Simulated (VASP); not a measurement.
# Zn (Zinc) with PBEsol: from relaxation to properties, part 3 of 4

What structure does Zn (Zinc) take at this level, and what are its properties? The start is a cell from a database of measured crystal structures.

VASP 6.6.1; PBEsol; plane waves and PAW (Zn).

So far. Step 3 (Second relaxation): It ends with forces that vanish by symmetry and a pressure of -0.03 GPa. Step 4 (Single point with fields (PBEsol)): In this run the pressure is 0.02 GPa, small enough to go on; single stress components reach 0.05 GPa.

## 5. Band structure (PBEsol)

The mesh alone shows little of the dispersion and can miss band extrema, so KPOINTS_OPT adds a path through the symmetry points after the self-consistent cycle.

File INCAR:

```
SYSTEM = Zn
PREC = Accurate
ENCUT = 400
EDIFF = 1E-06
NELM = 100
ISMEAR = 1
SIGMA = 0.2
LREAL = .FALSE.
ALGO = Normal
GGA = PS
NBANDS = 24
LORBIT = 11
LWAVE = .FALSE.
LCHARG = .FALSE.
KPAR = 2
```

File POSCAR:

```
Zn
1.0
    2.6899057505      0.0000000000      0.0000000000
   -1.3449528752      2.3295267136      0.0000000000
    0.0000000000      0.0000000000      4.4411008974
Zn
2
Direct
    0.3333333333      0.6666666667      0.2500000000
    0.6666666667      0.3333333333      0.7500000000
```

File KPOINTS:

```
Automatic mesh
0
Gamma
8 8 5
0 0 0
```

File KPOINTS_OPT:

```
Line mode
16
Line-mode
Reciprocal
  0.00000000   0.00000000   0.00000000 GAMMA
  0.50000000   0.00000000   0.00000000 M

  0.50000000   0.00000000   0.00000000 M
  0.33333333   0.33333333   0.00000000 K

  0.33333333   0.33333333   0.00000000 K
  0.00000000   0.00000000   0.00000000 GAMMA

  0.00000000   0.00000000   0.00000000 GAMMA
  0.00000000   0.00000000   0.50000000 A

  0.00000000   0.00000000   0.50000000 A
  0.50000000   0.00000000   0.50000000 L

  0.50000000   0.00000000   0.50000000 L
  0.33333333   0.33333333   0.50000000 H

  0.33333333   0.33333333   0.50000000 H
  0.00000000   0.00000000   0.50000000 A

  0.50000000   0.00000000   0.50000000 L
  0.50000000   0.00000000   0.00000000 M

  0.33333333   0.33333333   0.00000000 K
  0.33333333   0.33333333   0.50000000 H
```

PAW data sets: Zn (PBE family, release 64).

Run with:

```sh
$ mpirun -np 2 vasp_std
```

The program printed:

```text
[... set-up lines as in an earlier step ...]
 entering main loop
       N       E                     dE             d eps       ncg     rms          rms(c)
DAV:   1     0.115681924988E+03    0.11568E+03   -0.96502E+03  1568   0.137E+03
DAV:   2     0.369288073477E+01   -0.11199E+03   -0.10415E+03  1496   0.252E+02
DAV:   3    -0.349679662245E+01   -0.71897E+01   -0.71651E+01  1720   0.641E+01
DAV:   4    -0.353507365775E+01   -0.38277E-01   -0.38274E-01  1592   0.512E+00
DAV:   5    -0.353510844708E+01   -0.34789E-04   -0.34790E-04  1712   0.141E-01    0.497E+00
DAV:   6    -0.322128007353E+01    0.31383E+00   -0.79485E-01  1744   0.189E+01    0.355E+00
DAV:   7    -0.320433207684E+01    0.16948E-01   -0.30270E-02  1656   0.274E+00    0.183E+00
DAV:   8    -0.319636135700E+01    0.79707E-02   -0.15489E-03  1888   0.496E-01    0.515E-02
DAV:   9    -0.319631761605E+01    0.43741E-04   -0.17618E-04  2088   0.143E-01    0.385E-02
DAV:  10    -0.319632119250E+01   -0.35764E-05   -0.17986E-05  1544   0.314E-02    0.274E-03
DAV:  11    -0.319632104922E+01    0.14327E-06   -0.14299E-07   912   0.598E-03
   1 F= -.31963210E+01 E0= -.31962845E+01  d E =-.109677E-03
 Start KPOINTS_OPT (optional k-point list driver)
k-point batch [1-30\144]
       N       E                     dE             ncg
DAV:   1     0.968053238474E+03   -0.21734E+05     1576
DAV:   2    -0.233302545778E+04   -0.33011E+04     1544
DAV:   3    -0.252622951712E+04   -0.19320E+03     1696
DAV:   4    -0.252729211189E+04   -0.10626E+01     1680
DAV:   5    -0.252729316044E+04   -0.10486E-02     1720
DAV:   6    -0.252729316229E+04   -0.18501E-05     1216
DAV:   7    -0.252729316236E+04   -0.64337E-07     1312
[...]
k-point batch [121-144\144]
       N       E                     dE             ncg
DAV:   1     0.710624773430E+04   -0.23641E+05     1272
DAV:   2     0.454810576440E+04   -0.25581E+04     1240
DAV:   3     0.439251374671E+04   -0.15559E+03     1256
DAV:   4     0.439179142582E+04   -0.72232E+00     1384
DAV:   5     0.439179077484E+04   -0.65098E-03     1264
DAV:   6     0.439179077376E+04   -0.10799E-05      992
DAV:   7     0.439179077371E+04   -0.44711E-07      864
```

It took 10 s on 2 MPI ranks of AMD EPYC 9R45, shared host; peak memory 0.22 GiB.

Parts of OUTCAR (step 5):

```text
   k-points           NKPTS =     30   k-points in BZ     NKDIM =     30   number of bands    NBANDS=     24

   NELECT =      24.0000    total number of electrons

 E-fermi :   3.8065

 k-point     1 :       0.0000    0.0000    0.0000
  band No.  band energies     occupation
    ...
      9      -3.9808      2.00000
     10      -3.5689      2.00000
     11      -3.5689      2.00000
     12       0.1733      2.00000
     13       2.1578      2.00000
     14      19.7146      0.00000
     15      19.7146      0.00000
     16      21.6520      0.00000
     17      21.6520      0.00000
     18      21.7501      0.00000
    ...

  Total        0.0051509      0.0051509     -0.0094855      0.0000000     -0.0000000      0.0000000
  in kB        0.2965489      0.2965489     -0.5461061      0.0000000     -0.0000000      0.0000000
  external PRESSURE =       0.0156639 kB  Pullay stress =       0.0000000 kB

 POSITION                                       TOTAL-FORCE (eV/Angst)
 -----------------------------------------------------------------------------------
     -0.00000      1.55302      1.11028        -0.000000      0.000000      0.000000
      1.34495      0.77651      3.33083         0.000000     -0.000000      0.000000
 -----------------------------------------------------------------------------------
    total drift:                               -0.000000      0.000000      0.000000

  FREE ENERGIE OF THE ION-ELECTRON SYSTEM (eV)
  ---------------------------------------------------
  free  energy   TOTEN  =        -3.1963210492 eV

  energy  without entropy=       -3.1962113724  energy(sigma->0) =       -3.19628449

[... 9 parts as in an earlier step ...]

[... 7 further parts left out ...]
```

This step gave:

```yaml
bands: 24
pressure: 0.001566 GPa
```

Electronic bands along the path, in eV, zero at the Fermi level; # counts the bands kept in this run:

```
          point     #9    #10    #11    #12    #13    #14    #15    #16
              Γ  -7.79  -7.38  -7.38  -3.63  -1.65  15.91  15.91  17.85
0.53 of the way  -7.60  -7.59  -7.33  -0.82  -0.36   4.95  10.68  12.49
              M  -7.30  -7.25  -3.75  -3.02   3.53   3.55   5.23   6.03
0.47 of the way  -7.36  -7.32  -3.04  -2.59   4.12   4.15   4.59   5.64
              K  -7.43  -7.40  -1.00  -1.00  -0.81   5.72   6.23   6.23
0.47 of the way  -7.49  -7.35  -7.07  -0.03   0.17   5.34   5.71  12.81
              Γ  -7.79  -7.38  -7.38  -3.63  -1.65  15.91  15.91  17.85
0.53 of the way  -7.66  -7.41  -7.41  -6.41   2.28  12.87  16.46  16.46
              A  -7.51  -7.51  -7.51  -7.51   7.23   7.23  17.60  17.60
0.47 of the way  -7.51  -7.51  -6.71  -6.71   7.92   7.92   9.03   9.03
              L  -7.27  -7.27  -2.55  -2.55  -0.27  -0.27  11.14  11.14
0.47 of the way  -7.33  -7.33  -1.78  -1.78   0.09   0.09   6.66   6.66
              H  -7.36  -7.36   0.13   0.13   1.37   1.37   1.67   1.67
0.47 of the way  -7.36  -7.36  -5.78  -5.78   7.35   7.35   7.47   7.47
              A  -7.51  -7.51  -7.51  -7.51   7.23   7.23  17.60  17.60
      jump to L  -7.27  -7.27  -2.55  -2.55  -0.27  -0.27  11.14  11.14
0.47 of the way  -7.29  -7.26  -3.28  -2.78   0.95   1.18   8.97   9.33
              M  -7.30  -7.25  -3.75  -3.02   3.53   3.55   5.23   6.03
      jump to K  -7.43  -7.40  -1.00  -1.00  -0.81   5.72   6.23   6.23
0.47 of the way  -7.40  -7.40  -0.67  -0.67  -0.30   3.58   3.58   3.89
              H  -7.36  -7.36   0.13   0.13   1.37   1.37   1.67   1.67
```

There is no gap at this level.

Of the bands kept, 4 cross the Fermi level on this path.

## 6. Density of states (PBEsol)

A density of states needs more k-points than a total energy, and tetrahedra (ISMEAR = -5) or a smearing that fits the mesh; LORBIT projects the states on the PAW spheres. The mesh is finer than in the run before.

INCAR: that of step 5 with these lines changed.

```diff
@@ -5,3 +5,3 @@
 NELM = 100
-ISMEAR = 1
+ISMEAR = -5
 SIGMA = 0.2
@@ -15 +15,2 @@
 KPAR = 2
+NEDOS = 2001
```

POSCAR is that of step 5.

File KPOINTS:

```
Automatic mesh
0
Gamma
12 12 7
0 0 0
```

Run with:

```sh
$ mpirun -np 2 vasp_std
```

The program printed:

```text
[... set-up lines as in an earlier step ...]
 entering main loop
       N       E                     dE             d eps       ncg     rms          rms(c)
DAV:   1     0.114664211720E+03    0.11466E+03   -0.96110E+03  3984   0.137E+03
DAV:   2     0.349639932292E+01   -0.11117E+03   -0.10440E+03  3824   0.250E+02
DAV:   3    -0.345049033652E+01   -0.69469E+01   -0.69227E+01  4320   0.629E+01
DAV:   4    -0.348768254042E+01   -0.37192E-01   -0.37193E-01  4016   0.499E+00
DAV:   5    -0.348771595234E+01   -0.33412E-04   -0.33418E-04  4304   0.137E-01    0.497E+00
DAV:   6    -0.317030474607E+01    0.31741E+00   -0.81932E-01  4440   0.192E+01    0.355E+00
DAV:   7    -0.315252178817E+01    0.17783E-01   -0.31559E-02  4304   0.282E+00    0.184E+00
DAV:   8    -0.314460060164E+01    0.79212E-02   -0.16291E-03  4720   0.495E-01    0.530E-02
DAV:   9    -0.314459858828E+01    0.20134E-05   -0.17985E-04  5392   0.144E-01    0.388E-02
DAV:  10    -0.314459855299E+01    0.35292E-07   -0.18223E-05  3784   0.315E-02    0.295E-03
DAV:  11    -0.314459706385E+01    0.14891E-05   -0.17410E-07  2472   0.658E-03    0.187E-03
DAV:  12    -0.314459586013E+01    0.12037E-05   -0.26617E-08  2016   0.303E-03    0.115E-04
DAV:  13    -0.314459590927E+01   -0.49142E-07   -0.85898E-09  1936   0.820E-04
   1 F= -.31445959E+01 E0= -.31445959E+01  d E =0.000000E+00
 -----------------------------------------------------------------------------
|                                                                             |
|           W    W    AA    RRRRR   N    N  II  N    N   GGGG   !!!           |
|           W    W   A  A   R    R  NN   N  II  NN   N  G    G  !!!           |
|           W    W  A    A  R    R  N N  N  II  N N  N  G       !!!           |
|           W WW W  AAAAAA  RRRRR   N  N N  II  N  N N  G  GGG   !            |
|           WW  WW  A    A  R   R   N   NN  II  N   NN  G    G                |
|           W    W  A    A  R    R  N    N  II  N    N   GGGG   !!!           |
|                                                                             |
|     Tetrahedron method does not include variations of the Fermi             |
|     occupations, so forces and stress will be inaccurate. We suggest        |
|     using a different smearing scheme ISMEAR = 1 or 2 for metals in         |
|     relaxations.                                                            |
|                                                                             |
 -----------------------------------------------------------------------------
```

The job ended after 8.8 s (2 MPI ranks; peak memory 0.24 GiB).

OUTCAR, selected parts (step 6):

```text
   k-points           NKPTS =     76   k-points in BZ     NKDIM =     76   number of bands    NBANDS=     24

   NELECT =      24.0000    total number of electrons

 E-fermi :   3.7452

 k-point     1 :       0.0000    0.0000    0.0000
  band No.  band energies     occupation
    ...
      9      -3.9922      2.00000
     10      -3.5808      2.00000
     11      -3.5808      2.00000
     12       0.1753      2.00000
     13       2.1522      2.30818
     14      19.7135      0.00000
     15      19.7135      0.00000
     16      21.6471      0.00000
     17      21.6472      0.00000
     18      21.7468      0.00000
    ...

  Total       -0.0122613     -0.0122613     -0.2858598     -0.0000000     -0.0000000      0.0000000
  in kB       -0.7059126     -0.7059126    -16.4576646     -0.0000000     -0.0000000      0.0000000
  external PRESSURE =      -5.9564966 kB  Pullay stress =       0.0000000 kB

 POSITION                                       TOTAL-FORCE (eV/Angst)
 -----------------------------------------------------------------------------------
     -0.00000      1.55302      1.11028        -0.000000     -0.000000      0.000000
      1.34495      0.77651      3.33083         0.000000      0.000000      0.000000
 -----------------------------------------------------------------------------------
    total drift:                               -0.000000      0.000000      0.000000

  FREE ENERGIE OF THE ION-ELECTRON SYSTEM (eV)
  ---------------------------------------------------
  free  energy   TOTEN  =        -3.1445959093 eV

  energy  without entropy=       -3.1445959093  energy(sigma->0) =       -3.14459591

[... 7 parts as in an earlier step ...]

[... 9 further parts left out ...]
```

With tetrahedra the forces and stress of a metal are not exact derivatives of the energy.

This step gave:

```yaml
scf_cycles: 13
irreducible_k_points: 76
free_energy_toten: -3.145 eV
fermi_energy: 3.745 eV
pressure: -0.5956 GPa
dos_at_the_fermi_level_one_point_of_the_energy_grid: 0.3023 states/eV/cell
```

The density of states has structure finer than the step of the table below, so its rows give means over 1 eV, whole bins alone (the curve runs from -12.0 to 7.95 eV). Peaks (eV: height): total -8.4: 13.0, -8.2: 12.6, -8.0: 16.3, -7.3: 21.8; Zn p -1.9: 0.216, 2.0: 0.215, 3.3: 0.259, 4.7: 0.276; Zn s -8.8: 0.475, -7.2: 0.147, 2.0: 0.228; Zn d -8.4: 11.8, -8.2: 11.6, -8.0: 15.5, -7.3: 21.5.

States under -12.0 eV and over 8.0 eV are left out. Density of states against energy, zero at the Fermi level; means over each step; values in states/eV/cell:

```
energy (eV)   total     Zn p    Zn s    Zn d
        -11  0.0758  0.00187  0.0397  4.8e-4
        -10   0.258   0.0141   0.117  0.0195
         -9    3.39   0.0590   0.252    2.66
         -8    12.1    0.115  0.0804    11.4
         -7    5.07   0.0379  0.0718    4.83
         -6   0.443   0.0584  0.0951   0.169
         -5   0.454   0.0856   0.105   0.111
         -4   0.523    0.129   0.107  0.0895
         -3   0.512    0.148  0.0899  0.0712
         -2   0.583    0.184  0.0929  0.0741
         -1   0.469    0.144  0.0794  0.0630
          0   0.376   0.0950  0.0886  0.0548
          1   0.626    0.134   0.175  0.0936
          2   0.713    0.181   0.171  0.0978
          3   0.795    0.231   0.160   0.102
          4   0.707    0.223   0.122  0.0901
          5   0.680    0.226   0.101  0.0899
          6   0.657    0.213  0.0998  0.0920
          7   0.799    0.258   0.115   0.118
```

The finer mesh and the other smearing move the Fermi level by -0.06 eV from the 8×8×5 run, one measure of the sampling error in the zero of the bands above. Of the states within 0.3 eV of the Fermi level, the largest shares in the PAW spheres are Zn p 25 %, Zn s 24 % and Zn d 15 %. The rest lies in smaller channels or between the spheres.

## 7. Volume scan with PBEsol, volume scale 0.94

An equation of state needs energies on both sides of the minimum, all on one mesh and cutoff.

File INCAR:

```
SYSTEM = Zn
PREC = Accurate
ENCUT = 400
EDIFF = 1E-06
NELM = 100
ISMEAR = 1
SIGMA = 0.2
LREAL = .FALSE.
ALGO = Normal
GGA = PS
NBANDS = 18
LORBIT = 11
LWAVE = .FALSE.
LCHARG = .FALSE.
KPAR = 2
ISIF = 2
```

File POSCAR:

```
Zn
1.0
    2.6349943069      0.0000000000      0.0000000000
   -1.3174971534      2.2819720085      0.0000000000
    0.0000000000      0.0000000000      4.3504407465
Zn
2
Direct
    0.3333333333      0.6666666667      0.2500000000
    0.6666666667      0.3333333333      0.7500000000
```

File KPOINTS:

```
Automatic mesh
0
Gamma
8 8 5
0 0 0
```

Run with:

```sh
$ mpirun -np 2 vasp_std
```

The program printed:

```text
[... set-up lines as in an earlier step ...]
 entering main loop
       N       E                     dE             d eps       ncg     rms          rms(c)
DAV:   1     0.910123551147E+02    0.91012E+02   -0.10731E+04  1144   0.185E+03
DAV:   2    -0.375145730566E+00   -0.91388E+02   -0.88646E+02  1094   0.264E+02
DAV:   3    -0.352390296866E+01   -0.31488E+01   -0.31395E+01  1192   0.582E+01
DAV:   4    -0.353699752000E+01   -0.13095E-01   -0.13093E-01  1238   0.392E+00
DAV:   5    -0.353701131720E+01   -0.13797E-04   -0.13797E-04  1190   0.110E-01    0.576E+00
DAV:   6    -0.318313069403E+01    0.35388E+00   -0.13938E+00  1172   0.269E+01    0.397E+00
DAV:   7    -0.316359520658E+01    0.19535E-01   -0.51756E-02  1362   0.412E+00    0.203E+00
DAV:   8    -0.315454736900E+01    0.90478E-02   -0.19242E-03  1566   0.701E-01    0.566E-02
DAV:   9    -0.315449432360E+01    0.53045E-04   -0.20781E-04  1518   0.207E-01    0.274E-02
DAV:  10    -0.315449771156E+01   -0.33880E-05   -0.19170E-05  1178   0.395E-02    0.299E-03
DAV:  11    -0.315449759194E+01    0.11962E-06   -0.57938E-07   684   0.107E-02
   1 F= -.31544976E+01 E0= -.31544415E+01  d E =-.168223E-03
```

Run time: 2.6 s. Hardware: 2 MPI ranks; peak memory 0.2 GiB.

From OUTCAR (step 7):

```text
   ENCUT  =  400.0 eV  29.40 Ry    5.42 a.u.   4.30  4.30  7.09*2*pi/ulx,y,z

   NELECT =      24.0000    total number of electrons

 E-fermi :   4.4539

 k-point     1 :       0.0000    0.0000    0.0000
  band No.  band energies     occupation
    ...
      9      -3.6442      2.00000
     10      -3.1850      2.00000
     11      -3.1850      2.00000
     12       0.3700      2.00000
     13       2.7703      2.00000
     14      20.9789      0.00000
     15      20.9789      0.00000
     16      22.7193      0.00000
     17      22.9063      0.00000
     18      22.9063      0.00000

  Total        1.1787467      1.1787467      1.1467556      0.0000000     -0.0000000      0.0000000
  in kB       72.1951146     72.1951146     70.2357489      0.0000000     -0.0000000      0.0000000
  external PRESSURE =      71.5419927 kB  Pullay stress =       0.0000000 kB

 POSITION                                       TOTAL-FORCE (eV/Angst)
 -----------------------------------------------------------------------------------
     -0.00000      1.52131      1.08761         0.000000     -0.000000      0.000000
      1.31750      0.76066      3.26283        -0.000000      0.000000      0.000000
 -----------------------------------------------------------------------------------
    total drift:                               -0.000000      0.000000      0.000000

  FREE ENERGIE OF THE ION-ELECTRON SYSTEM (eV)
  ---------------------------------------------------
  free  energy   TOTEN  =        -3.1544975919 eV

  energy  without entropy=       -3.1543293687  energy(sigma->0) =       -3.15444152

[... 4 parts as in an earlier step ...]

[... 12 further parts left out ...]
```

The scan keeps the cell's shape and the fractional positions fixed.

This step gave:

| Item | Value |
| --- | --- |
| SCF cycles | 11 |
| bands | 18 |
| irreducible k-points | 30 |
| free energy (TOTEN) | -3.154 eV |
| energy at zero smearing | -3.154 eV |
| Fermi energy | 4.454 eV |
| pressure | 7.154 GPa |

The pressure here is 7.15 GPa.

## 8. Volume scan with PBEsol, volume scale 0.96

INCAR is that of step 7.

File POSCAR:

```
Zn
1.0
    2.6535512163      0.0000000000      0.0000000000
   -1.3267756081      2.2980427634      0.0000000000
    0.0000000000      0.0000000000      4.3810786626
Zn
2
Direct
    0.3333333333      0.6666666667      0.2500000000
    0.6666666667      0.3333333333      0.7500000000
```

KPOINTS is that of step 7.

Run with:

```sh
$ mpirun -np 2 vasp_std
```

The program printed:

```text
[... set-up lines as in an earlier step ...]
 entering main loop
       N       E                     dE             d eps       ncg     rms          rms(c)
DAV:   1     0.944872113516E+02    0.94487E+02   -0.10679E+04  1130   0.185E+03
DAV:   2    -0.211584185868E+00   -0.94699E+02   -0.92403E+02  1092   0.272E+02
DAV:   3    -0.353037297897E+01   -0.33188E+01   -0.33094E+01  1218   0.606E+01
DAV:   4    -0.354368770856E+01   -0.13315E-01   -0.13313E-01  1250   0.402E+00
DAV:   5    -0.354370181090E+01   -0.14102E-04   -0.14102E-04  1210   0.109E-01    0.547E+00
DAV:   6    -0.320365599559E+01    0.34005E+00   -0.13609E+00  1166   0.264E+01    0.381E+00
DAV:   7    -0.318540804315E+01    0.18248E-01   -0.49698E-02  1380   0.401E+00    0.196E+00
DAV:   8    -0.317680925225E+01    0.85988E-02   -0.19050E-03  1500   0.676E-01    0.554E-02
DAV:   9    -0.317675639512E+01    0.52857E-04   -0.20601E-04  1570   0.207E-01    0.287E-02
DAV:  10    -0.317676007536E+01   -0.36802E-05   -0.19831E-05  1140   0.399E-02    0.325E-03
DAV:  11    -0.317675993288E+01    0.14248E-06   -0.54090E-07   628   0.111E-02
   1 F= -.31767599E+01 E0= -.31767693E+01  d E =0.281959E-04
```

Run time: 2.8 s. Hardware: 2 MPI ranks; peak memory 0.19 GiB; 4.5 s of CPU time.

OUTCAR, selected parts (step 8):

```text
   ENCUT  =  400.0 eV  29.40 Ry    5.42 a.u.   4.33  4.33  7.14*2*pi/ulx,y,z

   NELECT =      24.0000    total number of electrons

 E-fermi :   4.2326

 k-point     1 :       0.0000    0.0000    0.0000
  band No.  band energies     occupation
    ...
      9      -3.7608      2.00000
     10      -3.3179      2.00000
     11      -3.3179      2.00000
     12       0.3013      2.00000
     13       2.5571      2.00000
     14      20.5414      0.00000
     15      20.5414      0.00000
     16      22.3854      0.00000
     17      22.4735      0.00000
     18      22.4735      0.00000

  Total        0.7571636      0.7571636      0.7247580      0.0000000      0.0000000      0.0000000
  in kB       45.4081349     45.4081349     43.4647282      0.0000000      0.0000000      0.0000000
  external PRESSURE =      44.7603327 kB  Pullay stress =       0.0000000 kB

 POSITION                                       TOTAL-FORCE (eV/Angst)
 -----------------------------------------------------------------------------------
     -0.00000      1.53203      1.09527        -0.000000      0.000000      0.000000
      1.32678      0.76601      3.28581         0.000000      0.000000      0.000000
 -----------------------------------------------------------------------------------
    total drift:                                0.000000     -0.000000      0.000000

  FREE ENERGIE OF THE ION-ELECTRON SYSTEM (eV)
  ---------------------------------------------------
  free  energy   TOTEN  =        -3.1767599329 eV

  energy  without entropy=       -3.1767881288  energy(sigma->0) =       -3.17676933

[... 5 parts as in an earlier step ...]

[... 11 further parts left out ...]
```

This step gave:

```yaml
free_energy_toten: -3.177 eV
fermi_energy: 4.233 eV
pressure: 4.476 GPa
```

The pressure falls from 7.15 to 4.48 GPa.

The run ends at a pressure of 4.48 GPa.

(Part 3 of 4 ends here.)

[Lines on the potential files, build, host, timing and source positions are cut from VASP's logs without a mark.]

[Logs are printed without paths, hosts, clocks, repeated set-up lines and the standing remarks that a program may print on its own settings, such as how far it seeks lower states.]

[Hosts, paths, dates, database ids (printed as entryN), source tags and the programs' standing remarks are cut or masked in the printed files.]

[In band tables of VASP the shares of atoms and orbitals are scaled to a sum of 1 inside the atoms' spheres.]
